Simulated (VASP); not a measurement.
# MgO (Cm) in VASP: further runs

MgO is run at these levels: LDA; tasks: single point.

Everything below comes from runs of VASP 6.6.1. Logs are shortened: lines on timing, memory, paths and dates and some standing lists are left out, and cuts for length are marked.

### Step 1. The cell of the first run

Symmetry: Cm, No. 8, monoclinic system. The conventional cell has a = 4.270 Å, b = 4.270 Å, c = 3.020 Å, α = 90.00°, β = 135.00°, γ = 90.00°. Within 2.1 Å of Mg (site symmetry m) lie 2 O at 1.56 to 1.93 Å. Within 2.1 Å of O (site symmetry m) lie 2 Mg at 1.56 to 1.93 Å.

### Step 2. Single point, LDA (atom 2 (O) moved by (-0.600, -0.300) A along y and z)

File INCAR:

```
SYSTEM = MgO
  PREC = Accurate
  ENCUT = 520
  EDIFF = 1E-6
  ISMEAR = 0
  SIGMA = 0.05
  LREAL = .FALSE.
  LASPH = .TRUE.
  NELM = 80
  ALGO = Normal
  ISIF = 2
  LWAVE = .FALSE.
  LCHARG = .FALSE.
  NBANDS = 11
```

File KPOINTS:

```
Automatic mesh
0
G
  6 6 6
  0 0 0
```

File POSCAR:

```
MgO
1.0
    0.0000000000      2.1351500000      2.1351500000
    2.1351500000      0.0000000000      2.1351500000
    2.1351500000      2.1351500000      0.0000000000
Mg O
1 1
Direct
    0.0000000000      0.0000000000      0.0000000000
    0.2892419736      0.5702526755      0.4297473245
```

Potentials or basis: VASP PAW LDA potentials, release 64 (Mg, O).

Command:

```sh
> cat potpaw_LDA.64/Mg/POTCAR potpaw_LDA.64/O/POTCAR > POTCAR
> mpirun -np 1 vasp_std > vasp.out
```

OUTCAR:

```text
SYSTEM = MgO
   PREC = Accurate
   ENCUT = 520
   EDIFF = 1E-6
   ISMEAR = 0
   LREAL = .FALSE.
   LASPH = .TRUE.
   NELM = 80
   ISIF = 2

 ion  position               nearest neighbor table
   1  0.000  0.000  0.000-   2 1.56   2 1.93   2 2.24   2 2.24   2 2.51   2 2.75
   2  0.289  0.570  0.430-   1 1.56   1 1.93   1 2.24   1 2.24   1 2.51   1 2.75

  LATTYP: Found a face centered cubic cell.
 ALAT       =     4.2703000000

  Lattice vectors:

 A1 = (   0.0000000000,   2.1351500000,   2.1351500000)
 A2 = (   2.1351500000,   0.0000000000,   2.1351500000)
 A3 = (   2.1351500000,   2.1351500000,   0.0000000000)

Analysis of symmetry for initial positions (statically):
=====================================================================
 Subroutine PRICEL returns:
 Original cell was already a primitive cell.

 Routine SETGRP: Setting up the symmetry group for a
 face centered cubic supercell.

 Subroutine GETGRP returns: Found  2 space group operations
 (whereof  2 operations were pure point group operations)
 out of a pool of 48 trial point group operations.

The static configuration has the point symmetry C_1h.

Analysis of symmetry for dynamics (positions and initial velocities):
=====================================================================
 Subroutine PRICEL returns:
 Original cell was already a primitive cell.

 Routine SETGRP: Setting up the symmetry group for a
 face centered cubic supercell.

 Subroutine GETGRP returns: Found  2 space group operations
 (whereof  2 operations were pure point group operations)
 out of a pool of 48 trial point group operations.

The dynamic configuration has the point symmetry C_1h.

 Subroutine INISYM returns: Found  2 space group operations
 (whereof  2 operations are pure point group operations),
 and found     1 'primitive' translations

----------------------------------------------------------------------------------------

                                     Primitive cell

  volume of cell :      19.4677

  direct lattice vectors                    reciprocal lattice vectors
     0.000000000  2.135150000  2.135150000    -0.234175585  0.234175585  0.234175585
     2.135150000  0.000000000  2.135150000     0.234175585 -0.234175585  0.234175585
     2.135150000  2.135150000  0.000000000     0.234175585  0.234175585 -0.234175585

  length of vectors
     3.019558088  3.019558088  3.019558088     0.405604011  0.405604011  0.405604011

  position of ions in fractional coordinates (direct lattice)
     0.000000000  0.000000000  0.000000000
     0.289241974  0.570252676  0.429747324

  ion indices of the primitive-cell ions
   primitive index   ion index
                 1           1
                 2           2

----------------------------------------------------------------------------------------

 KPOINTS: Automatic mesh

Automatic generation of k-mesh.
 Grid dimensions read from file:
 generate k-points for:    6    6    6

 Generating k-lattice:

  Cartesian coordinates                     Fractional coordinates (reciprocal lattice)
    -0.039029264  0.039029264  0.039029264     0.166666667  0.000000000  0.000000000
     0.039029264 -0.039029264  0.039029264     0.000000000  0.166666667  0.000000000
     0.039029264  0.039029264 -0.039029264     0.000000000  0.000000000  0.166666667

  Length of vectors
     0.067600668  0.067600668  0.067600668

  Shift w.r.t. Gamma in fractional coordinates (k-lattice)
     0.000000000  0.000000000  0.000000000

 Subroutine IBZKPT returns following result:
 ===========================================

 Found     68 irreducible k-points:

 Following reciprocal coordinates:
            Coordinates               Weight
  0.000000  0.000000  0.000000      1.000000
  0.166667  0.000000  0.000000      4.000000
  0.000000  0.166667  0.000000      4.000000
  0.333333  0.000000  0.000000      4.000000
  0.000000  0.333333  0.000000      4.000000
  0.500000  0.000000  0.000000      2.000000
[... 16 lines left out ...]
 -0.333333  0.166667  0.000000      4.000000
  0.000000 -0.333333  0.166667      4.000000
 [... further k-points ...]
   k-points           NKPTS =     68   k-points in BZ     NKDIM =     68   number of bands    NBANDS=     11
   number of dos      NEDOS =    301   number of ions     NIONS =      2
   total plane-waves  NPLWV =  13824
   dimension x,y,z NGX =    24 NGY =   24 NGZ =   24
   dimension x,y,z NGXF=    48 NGYF=   48 NGZF=   48
   ions per type =               1   1
   NGX,Y,Z   is equivalent  to a cutoff of  13.21, 13.21, 13.21 a.u.
   NGXF,Y,Z  is equivalent  to a cutoff of  26.43, 26.43, 26.43 a.u.
 SYSTEM =  MgO
   PREC   = accura    normal or accurate (medium, high low for compatibility)
   ISTART =      0    job   : 0-new  1-cont  2-samecut
   ICHARG =      2    charge: 1-file 2-atom 10-const
   ISPIN  =      1    spin polarized calculation?
   LNONCOLLINEAR =      F non collinear calculations
   LSORBIT =      F    spin-orbit coupling
   LASPH  =      T    aspherical Exc in radial PAW
   ENCUT  =  520.0 eV  38.22 Ry    6.18 a.u.   5.61  5.61  5.61*2*pi/ulx,y,z
   NELM   =     80;   NELMIN=  2; NELMDL= -5     # of ELM steps
   EDIFF  = 0.1E-05   stopping-criterion for ELM
   LREAL  =      F    real-space projection
   EDIFFG = 0.1E-04   stopping-criterion for IOM
   NSW    =      0    number of steps for IOM
   IBRION =     -1    ionic relax: 0-MD 1-quasi-New 2-CG
   NFREE  =      0    steps in history (QN), initial steepest desc. (CG)
   ISIF   =      2    stress and relaxation
   ISYM   =      2    0-nonsym 1-usesym 2-fastsym
   POTIM  = 0.5000    time-step for ionic-motion
   TEBEG  =    0.0;   TEEND  =   0.0 temperature during run
   PSTRESS=    0.0 pullay stress
   NELECT =       8.0000    total number of electrons
   NUPDOWN=      -1.0000    fix difference up-down
   EMIN   =  10.00;   EMAX   =-10.00  energy-range for DOS
   EFERMI =   0.00;   METHOD = LEGACY
   ISMEAR =     0;   SIGMA  =   0.05  broadening in eV -4-tet -1-fermi 0-gaus
   EFERMI_NEDOS =   21; number of points for ismear=-14 and -15
   IALGO  =     38    algorithm
   IMIX   =      4    mixing-type and parameters
     AMIX     =   0.40;   BMIX     =  1.00
     AMIX_MAG =   1.60;   BMIX_MAG =  1.00
  volume/ion in A,a.u.               =       9.73        65.69
  Fermi-wavevector in a.u.,A,eV,Ry     =   1.217119  2.300022 20.155386  1.481379
  Thomas-Fermi vector in A             =   2.352450
   LORBIT       =      0    0 simple, 1 ext, 2 COOP (PROOUT), +10 PAW based schemes
   GGA     = CA    functional components
   LHFCALC =     F    Hartree Fock is set to
   AEXX    =    0.0000 exact exchange contribution
   IVDW    =     0    specifies the selected vdW correction
   LEPSILON=     F    determine dielectric tensor
   LRPA    =     F    only Hartree local field effects (RPA)
 non-spin polarized calculation
 Gauss-broadening in eV      SIGMA  =   0.05
  energy-cutoff  :      520.00
  volume of cell :       19.47
 maximum number of plane-waves:       544
 NGX is ok and might be reduce to    24
   NGX = 11   NGY = 11   NGZ = 11

 number of electron       8.0000000 magnetization

 Free energy of the ion-electron system (eV)
  ---------------------------------------------------
  ext. energy  EPLUGINS =         0.00000000
  ---------------------------------------------------
  free energy    TOTEN  =       -11.46382780 eV

  energy without entropy =      -11.46382780  energy(sigma->0) =      -11.46382780

 E-fermi :   2.5682     XC(G=0): -11.2462

 val. band max:        2.3221421839   @ k =   0.0000  -0.1667   0.1667
 cond. band min:       6.3885759387   @ k =   0.0000   0.0000   0.0000
 fundamental gap:      4.0664337549
 Fermi energy:         2.5681764034

 k-point     1 :       0.0000    0.0000    0.0000
  band No.  band energies     occupation
      1     -14.3664      2.00000
      2       1.9140      2.00000
      3       2.2365      2.00000
      4       2.2374      2.00000
      5       6.3886      0.00000
      6      17.9740      0.00000
      7      19.5465      0.00000
      8      19.7319      0.00000
      9      20.6421      0.00000
     10      23.4967      0.00000
     11      24.0069      0.00000

 k-point     2 :       0.1667    0.0000    0.0000
  band No.  band energies     occupation
      1     -14.1124      2.00000
      2       0.7619      2.00000
      3       1.8472      2.00000
      4       2.1810      2.00000
      5       7.8195      0.00000
      6      16.0096      0.00000
      7      18.3886      0.00000
      8      19.6536      0.00000
      9      22.3100      0.00000
     10      22.6465      0.00000
     11      24.1633      0.00000

 k-point     3 :       0.0000    0.1667    0.0000
  band No.  band energies     occupation
      1     -14.1050      2.00000
      2       0.6615      2.00000
      3       2.0428      2.00000
      4       2.2920      2.00000
      5       7.6706      0.00000
      6      15.4756      0.00000
      7      19.0448      0.00000
      8      19.6449      0.00000
      9      21.6823      0.00000
     10      22.4587      0.00000
     11      24.9155      0.00000

 k-point     4 :       0.3333    0.0000    0.0000
  band No.  band energies     occupation
      1     -13.5491      2.00000
      2      -1.1431      2.00000
      3       1.6167      2.00000
      4       1.9802      2.00000
      5       9.7038      0.00000
      6      13.8685      0.00000
      7      18.1786      0.00000
      8      18.9545      0.00000
      9      22.3971      0.00000
     10      23.6321      0.00000
     11      24.7503      0.00000

 k-point     5 :       0.0000    0.3333    0.0000
  band No.  band energies     occupation
      1     -13.5259      2.00000
      2      -1.1463      2.00000
      3       1.8704      2.00000
      4       2.1940      2.00000
      5       9.3227      0.00000
      6      13.4667      0.00000
      7      18.3237      0.00000
      8      18.8630      0.00000
      9      21.2499      0.00000
     10      23.9435      0.00000
     11      26.0298      0.00000
[... 211 lines left out ...]
 k-point    21 :       0.5000    0.3333    0.5000
  band No.  band energies     occupation
      1     -13.1678      2.00000
      2      -1.4868      2.00000
      3       1.0026      2.00000
      4       1.6100      2.00000
      5      10.7863      0.00000
      6      13.3092      0.00000
      7      16.0712      0.00000
      8      19.3211      0.00000
      9      21.9751      0.00000
     10      25.6940      0.00000
     11      26.7582      0.00000

 k-point    22 :       0.3333   -0.1667   -0.1667
  band No.  band energies     occupation
      1     -13.1668      2.00000
      2      -1.5632      2.00000
      3       1.0936      2.00000
      4       1.3797      2.00000
      5      11.3803      0.00000
      6      13.0699      0.00000
      7      16.2656      0.00000
      8      18.5417      0.00000
      9      23.5234      0.00000
     10      25.2324      0.00000
     11      26.3932      0.00000

 k-point    23 :      -0.3333    0.1667    0.0000
  band No.  band energies     occupation
      1     -13.2604      2.00000
      2      -1.2656      2.00000
      3       0.7873      2.00000
      4       1.8275      2.00000
      5      10.8837      0.00000
      6      13.4741      0.00000
      7      15.5852      0.00000
      8      20.0126      0.00000
      9      23.3662      0.00000
     10      23.9543      0.00000
     11      26.0435      0.00000

 k-point    24 :       0.0000   -0.3333    0.1667
  band No.  band energies     occupation
      1     -13.2372      2.00000
      2      -1.2298      2.00000
      3       0.8902      2.00000
      4       2.1198      2.00000
      5      10.4440      0.00000
      6      13.1756      0.00000
      7      15.2249      0.00000
      8      20.2376      0.00000
      9      23.5283      0.00000
     10      24.2962      0.00000
     11      25.3942      0.00000

 [... further k-points ...]
[... 5 lines left out ...]
  --------------------------------------------------------------------------------------
  -------------------------------------------------------------------------------------
  Total       -2.0532908     14.9938843      0.5687246      0.0000000     -3.1911150      0.0000000
  in kB     -168.9841123   1233.9841174     46.8055585      0.0000000   -262.6260895      0.0000000
  external PRESSURE =     370.6018545 kB  Pullay stress =       0.0000000 kB

 VOLUME and BASIS-vectors are now :
 -----------------------------------------------------------------------------
  energy-cutoff  :      520.00
  volume of cell :       19.47
      direct lattice vectors                 reciprocal lattice vectors
     0.000000000  2.135150000  2.135150000    -0.234175585  0.234175585  0.234175585
     2.135150000  0.000000000  2.135150000     0.234175585 -0.234175585  0.234175585
     2.135150000  2.135150000  0.000000000     0.234175585  0.234175585 -0.234175585

 POSITION                                       TOTAL-FORCE (eV/Angst)
 -----------------------------------------------------------------------------------
      0.00000      0.00000      0.00000         0.000000    -10.569039      1.052221
      2.13515      1.53515      1.83515         0.000000     10.569039     -1.052221
 -----------------------------------------------------------------------------------
    total drift:                                0.000001      0.001311      0.000510

  FREE ENERGIE OF THE ION-ELECTRON SYSTEM (eV)
  ---------------------------------------------------
  free  energy   TOTEN  =       -11.4638278024 eV

  energy  without entropy=      -11.4638278024  energy(sigma->0) =      -11.46382780
```

Run time: 12 s. Hardware: 1 thread of AMD EPYC 7R13 (Zen 3), shared host; peak memory 0.11 GiB.

What came out:

```yaml
Free_energy: -11.4638 eV
Pressure: 37.1 GPa
Largest_force: 10.621 eV/Å
Band_gap_on_the_k_mesh: 4.07 eV, indirect (least direct gap 4.15 eV)
```

Forces on the atoms (eV/Å):
```
Mg    0.000 -10.569   1.052
O     0.000  10.569  -1.052
```

Caveat: the k points lie up to 0.42 Å⁻¹ apart; the cell differs from its parent crystal (atom 2 (O) moved by (-0.600, -0.300) A along y and z); forces of over 1 eV/Å act on the atoms, so gaps and moduli don't describe the material at rest. A k mesh can miss the band edges.

### Step 3. Single point, LDA (atom 2 (O) moved by (-0.600, -0.300) A along y and z)

File INCAR:

```
SYSTEM = MgO
  PREC = Accurate
  ENCUT = 600
  EDIFF = 1E-6
  ISMEAR = 0
  SIGMA = 0.05
  LREAL = .FALSE.
  LASPH = .TRUE.
  NELM = 120
  ALGO = Normal
  ISIF = 2
  LWAVE = .FALSE.
  LCHARG = .FALSE.
  NBANDS = 15
  GGA_COMPAT = .FALSE.
```

KPOINTS is that of step 2.

POSCAR is that of step 2.

Potentials or basis: VASP PAW LDA potentials, release 64 (Mg_sv, O).

Command:

```sh
> cat potpaw_LDA.64/Mg_sv/POTCAR potpaw_LDA.64/O/POTCAR > POTCAR
> mpirun -np 1 vasp_std > vasp.out
```

It used 23 s of CPU time on 1 thread of AMD EPYC 7R13 Processor (Zen 3), with other jobs on the host.

Results (log left out):

```yaml
Free_energy: -11.3097 eV
Pressure: 37.2 GPa
Largest_force: 10.372 eV/Å
Band_gap_on_the_k_mesh: 4.07 eV, indirect (least direct gap 4.16 eV)
```

Forces on the atoms (eV/Å):
```
Mg    0.000 -10.324   0.994
O     0.000  10.324  -0.994
```

Stress tensor (GPa, compression positive):
```
-15.71   0.00   0.00
  0.00 121.52 -25.73
  0.00 -25.73   5.69
```

Levels at points of the mesh, in eV from the valence-band top:
```
           k point  band 5  band 6  band 7  band 8  band 9  band 10  band 11  band 12
(0.00, 0.00, 0.00)  -16.65   -0.40   -0.09   -0.09    4.07    15.64    17.21    17.39
(0.50, 0.00, 0.00)  -15.49   -4.27   -0.81   -0.44    7.99    11.05    15.54    16.38
(0.00, 0.50, 0.00)  -15.43   -4.25   -0.54   -0.17    7.44    10.75    15.49    16.53
(0.50, 0.50, 0.00)  -15.18   -3.71   -1.47   -1.03    8.07     9.85    12.72    17.82
(0.00, 0.50, 0.50)  -15.23   -3.76   -1.54   -1.10    8.03    10.40    12.68    17.44
(0.50, 0.00, 0.50)  -15.20   -3.30   -1.25   -1.19    7.84     9.32    12.35    18.12
```

Caveat: the k points lie up to 0.42 Å⁻¹ apart; the cell differs from its parent crystal (atom 2 (O) moved by (-0.600, -0.300) A along y and z); the cutoff is under 1.25 times the usual one of these potentials, so pressure, stress and relaxed cells hold a basis-set (Pulay) error; forces of over 1 eV/Å act on the atoms, so gaps and moduli don't describe the material at rest. A k mesh can miss the band edges.

A second look at the settings:

A setting needs another look in one of the VASP runs behind these results (MgO, LDA, 6×6×6 mesh, Mg_sv). ENCUT = 600 eV leaves little margin over the default cutoff (ENMAX) of the Mg_sv potential. An incomplete basis shows most in the stress, where it acts as a false pressure (Pulay stress), and so also in a relaxed cell. The usual choice for stresses is about 1.3 times the largest ENMAX.

The run was repeated with this line in the INCAR, all else as before:

```
ENCUT = 650
```

|  | first run | second run |
| --- | --- | --- |
| pressure (GPa) | 37.16 | 36.75 |
| gap on the k mesh (eV) | 4.07 | 4.07 |
| largest force on an atom (eV/Å) | 10.372 | 10.361 |

With the change the pressure falls by 0.41 GPa. As far as this setting goes, the second run's values are the better ones. The other settings and the input cell are as before, and weren't tested.

Both runs used VASP 6.6.1, the later one in a build with local bug fixes that don't change this comparison. The second took 9.8 s on one core of an Intel Xeon 6975P-C, on a shared host.
